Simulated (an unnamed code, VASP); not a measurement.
# SnSe2 in two plane-wave programs

One calculation is typed for both programs; each brings its own data sets. How far apart do they land? The cell is taken from a series of runs on this material, whose earlier steps may have relaxed, scaled, displaced or heated it; both programs get it as it stands.

Program: the unnamed code. Level of theory: plane waves, with VASP 6.6.1 beside it; PBE. Results are calculated unless marked as measured.

## 1. The structure

The cell holds 3 atoms: 1 Sn and 2 Se. Cell: a = 3.908 Å, b = 3.823 Å, c = 30.460 Å, α = 90.0°, β = 90.0°, γ = 120.7°. Vacuum lies along c.

## 2. The unnamed code: zone-centre phonons, PBE, pair 1

The unnamed code runs on its PAW soft_1 files.

Second derivatives magnify differences that forces hide, and they need a tight electronic threshold.

Contents of input.yaml:

```yaml
crystal:
  lattice:
    - [3.9080207378, 0.0, 0.0]
    - [-1.9540103689, 3.2858691626, 0.0]
    - [0.0, 0.0, 30.46]
  atoms:
    - { symbol: Sn, position: [0.3326669444, 0.6653338889, 0.3282994091] }
    - { symbol: Se, position: [0.6669998611, 0.3339997223, 0.3847867347] }
    - { symbol: Se, position: [0.6669998611, 0.3339997223, 0.2718120835] }
  periodic: [true, true, false]
kpoints:
  mp_grid: { grid: [12, 12, 1] }
hamiltonian:
  xc: pbe
  pseudopotentials: { kind: paw, paw: { folder: soft_1 } }
scf:
  occupations: { method: gaussian, width: 0.1 }
output:
  eigenvalues: true
phonons:
  method: dfpt
```

Started as:

```bash
$ dft run input.yaml --threads 4 --pin off --max-ram 16384MiB --backend cpu --events-out ev --progress --plain --runs-dir out
```

Numbers of over 12 decimals in the logs are rounded to 6 here.

Output:

```text
Warning: crystal.symmetry: narrowed to the stabiliser of the run's FFT grids — unitary ops 4 → 2. A phonons.method: dfpt run fills in the rows of the dynamical matrix that it does not solve by its symmetry operations, which is exact only for operations that map its FFT grids onto themselves: filled in by any other, the frequencies could depend on the order in which like atoms are typed, or, by more than the grids' own error, on where the crystal sits among the grids' points. Excluded: 2 operations. The run can therefore solve more perturbations, solve them on more k-points, or both, and cost more. [rest of the remark cut]
Engine: dft, aarch64-unknown-linux-gnu
Pseudopotentials: kind: paw
Pseudopotential: Sn, paw, valence charge 14, recommended cutoff 420 eV (normal), soft_1/Sn.paw
Pseudopotential: Se, paw, valence charge 16, recommended cutoff 420 eV (normal), soft_1/Se.paw
Functional definition: PBE
  parameter kappa = 0.804
  parameter beta = 0.066725
  exchange = pbe_x(kappa = kappa, mu = beta*pi^2/3)
  correlation = pbe_c(beta = beta)
Crystal: 3 atoms, lattice volume = 391.144 Å³
Basis set: ecut = 420 eV, 7713 PW (Γ), exchange–correlation on 54×54×432 points (8 copies of the dense FFT grid, shifted against one another)
Bands: 28, of which v1, the nominal top of the filled ones, is band 23 counted from 1 (22 counted from 0)
Symmetry: 4 space group operations
k-points: 43 of 144 (irreducible under 2 space group operations, time reversal used)
Non-local potential: Sn, projectors of the file, l = 0: 2, l = 1: 2, l = 2: 2, l = 3: 1
Non-local potential: Se, projectors of the file, l = 0: 2, l = 1: 2, l = 2: 3, l = 3: 1
PAW form: soft (Blöchl's): semilocal exchange-correlation on the pseudo side does not see the compensation charge
PAW one-centre angular grid: Sn, 590 points (default); XC on 64 Gauss nodes
PAW one-centre angular grid: Se, 590 points (default); XC on 64 Gauss nodes
Initial density: superposition of atomic densities (neutral atoms: chi_scale 0, normalization atom)
Initial wavefunctions: pseudopotential atomic-orbital guess
Functional: x = pbe(κ = 0.804, μ = 0.219515), c = pbe(β = 0.066725)
iter 1 solved again at ethr=3.06e-3 eV; its pass at ethr=3.10e-3 eV (dr2=1.41e0 eV) is discarded
SCF iter   1: F=—  HF=-16963.058320 eV  |F-HF|=—  |Δ(HF+E_count)|=         —  Δρ=1.38e-2  dr2=1.43e0  ethr=3.06e-3  ⟨swp⟩=1.1  Hψ=9417  notcnv=0
preconditioner: auto → Resta (q_TF=auto, 1.910 Å⁻¹)  ε∞=1.6  [insulator: Δε(μ)=0.270 eV  Ē_g=9.419 eV  σ=0.100 eV  W_gap=0.94  n_scr=30 (ndim 8)  ℏωp=7.5 eV  f_vac=0.762  D(μ)=0.03/eV (n_scr^D=0)  ε∞_Penn≈1.6  vacuum switching on, ρ_ref=6.4e-3 e/Å³]
SCF iter   2: F=—  HF=-16962.712311 eV  |F-HF|=—  |Δ(HF+E_count)|=   3.46e-1  Δρ=5.93e-3  dr2=2.16e-1  ethr=3.06e-3  ⟨swp⟩=4.4  Hψ=2334  notcnv=0  defer=1
preconditioner: auto → LDOS  [metal: Δε(μ)=0.075 eV  Ē_g=9.146 eV  σ=0.100 eV  W_gap=0.40  n_scr=30 (ndim 8)  ℏωp=7.5 eV  f_vac=0.764  D(μ)=0.72/eV (n_scr^D=4)  β→1.0]
SCF iter   3: F=—  HF=-16962.688616 eV  |F-HF|=—  |Δ(HF+E_count)|=   2.37e-2  Δρ=2.55e-3  dr2=7.97e-2  ethr=4.70e-4  ⟨swp⟩=4.2  Hψ=3198  notcnv=0  defer=33
SCF iter   4: F=—  HF=-16962.673255 eV  |F-HF|=—  |Δ(HF+E_count)|=   1.54e-2  Δρ=6.40e-4  dr2=2.75e-3  ethr=1.73e-4  ⟨swp⟩=3.0  Hψ=1923  notcnv=0  defer=33
SCF iter   5: F=—  HF=-16962.672788 eV  |F-HF|=—  |Δ(HF+E_count)|=   4.66e-4  Δρ=1.55e-4  dr2=5.49e-5  ethr=5.97e-6  ⟨swp⟩=3.8  Hψ=2694  notcnv=0  defer=33
SCF iter   6: F=—  HF=-16962.672825 eV  |F-HF|=—  |Δ(HF+E_count)|=   3.67e-5  Δρ=5.35e-5  dr2=5.93e-6  ethr=1.19e-7  ⟨swp⟩=2.5  Hψ=2325  notcnv=0  defer=33
SCF iter   7: F=—  HF=-16962.672838 eV  |F-HF|=—  |Δ(HF+E_count)|=   1.32e-5  Δρ=6.80e-6  dr2=1.59e-7  ethr=1.29e-8  ⟨swp⟩=3.1  Hψ=1864  notcnv=0  defer=33
SCF iter   8: F=—  HF=-16962.672878 eV  |F-HF|=—  |Δ(HF+E_count)|=   3.99e-5  Δρ=1.50e-6  dr2=8.14e-9  ethr=3.45e-10  ⟨swp⟩=3.3  Hψ=2670  notcnv=0  defer=33
SCF iter   9: F=—  HF=-16962.672878 eV  |F-HF|=—  |Δ(HF+E_count)|=   1.19e-8  Δρ=5.07e-7  dr2=1.14e-9  ethr=1.77e-11  ⟨swp⟩=3.0  Hψ=1997  notcnv=0  defer=33
SCF iter  10: F=—  HF=-16962.672878 eV  |F-HF|=—  |Δ(HF+E_count)|=  4.69e-10  Δρ=7.20e-8  dr2=1.79e-11  ethr=2.48e-12  ⟨swp⟩=3.0  Hψ=1925  notcnv=0  defer=33
SCF iter  11: F=-16962.672878 eV  HF=-16962.672878 eV  |F-HF|=7.28e-11  |Δ(HF+E_count)|=  3.31e-10  Δρ=2.21e-8  dr2=2.18e-12  ethr=1.00e-12  ⟨swp⟩=19.1  Hψ=8452  notcnv=0
SCF 1 converged in 11 iterations: F = -16962.672878 eV  dr2 = 2.18e-12
  greatest PAW one-centre occupation: 1.000 electrons in one spin orbital (limit 2), on the Se atom at site 2 (counted from 0), in its partial waves of l = 2
DFPT response loops at Γ: preconditioner auto → none (partly filled bands, converged f_vac=0.766); β = 0.50; Broyden in place of MSR1
SCF converged after 11 iterations
Free energy (F): -16962.672878 eV
Harris-Foulkes:  -16962.672878 eV  (|F-HF|=7.28e-11)
Internal energy: -16962.669930 eV  (E = F + TS)
E sigma→0 (E₀):  -16962.671404 eV
Entropy (-TS):   -0.002949 eV (-0.983 meV/atom)
Fermi energy:    -5.727183 eV
--- Per-component energies (eV) ---
  E_band       = -1504.857105
  E_kinetic    = 386.935163
  E_local      = -94111.422349  (includes V_loc(G=0)·N_el)
  E_nonlocal   = -563.612423
  E_hartree    = 46872.131008
  E_xc         = -293.784611
  E_vxc        = -258.010119  (∫ρ·V_xc dr)
  E_paw        = -8631.536967  (= ΣΔE_a)
  E_vpaw       = -703.009011  (= ΣTr[D̂ρ^β])
  E_aug_tail   = -0.000432  (compensation charges beyond the density's cutoff)
  E_ewald      = 39378.620681
  E_smearing   = -0.002949  (= −TS)
  E_closure    = -0.000000  (closes the sum)
  Σ components = -16962.672878   (vs F -16962.672878, Δ=0.00e0)
--- Band table (eV; the first three rows and the last of 43) ---
  k-point 0: bands = [... 19 lower, -6.6709, -6.5246, -5.8383, -5.7131, -5.3687, -2.3447, -1.8975 (-1.8975°), -1.6332, ... 1 higher]
  k-point 1: bands = [... 19 lower, -7.1497, -6.8096, -6.0958, -5.8951, -4.9184, -1.9559, -1.9546, -1.7433, ... 1 higher]
  k-point 2: bands = [... 19 lower, -7.4371, -7.1439, -6.6514, -6.0427, -4.6041, -2.4068, -1.4173 (-1.4173°), -1.3107, ... 1 higher]
  k-point 42: bands = [... 19 lower, -9.1155, -9.0355, -7.3915, -6.1393, -4.7664, -2.7964, -0.7583, -0.2570, ... 1 higher]
  ° read free of the cell's end (the report's vacuum.weakly_bound_levels)
--- Phonons (Γ-DFPT): 9 representative perturbations + reference, on 43 of 144 k-points (Σ response iterations 34) ---
  ASR residual: 1.331e-4 → 0.000e0 eV/Å²; symmetrization residual: 3.978e-5 eV/Å²
  The last average, over the group as it would stand without the narrowing to the FFT grids, took up to 6.360e-6 eV/Å² of the zone centre's force constants
  ASR residual per site (eV/Å²): 1.33e-4 1.64e-5 2.26e-5
  Γ frequencies (cm⁻¹): -92.76 -87.97 0.00 0.00 0.00 120.99 127.69 199.60 221.84
  non-analytic LO–TO correction: not included (Born effective charges unavailable; polar crystals: no LO–TO splitting at Γ)
```

Run time: 2.6 min. Hardware: 4 threads of Arm Neoverse V1, shared host; peak memory 1.9 GiB.

The column dr2 measures how far the density is from self-consistency, as an energy; F and HF (Harris–Foulkes) agree once it is small.

[end of part 1 of 3]

[Lines on the potential files, build, host, timing and source positions are cut from VASP's logs without a mark.]

[Logs are printed without paths, hosts, clocks, repeated set-up lines and the standing remarks that a program may print on its own settings, such as how far it seeks lower states.]

[Hosts, paths, dates, database ids (printed as entryN), source tags and the programs' standing remarks are cut or masked in the printed files.]

[VASP runs that did not converge can be left out without a line of their own.]
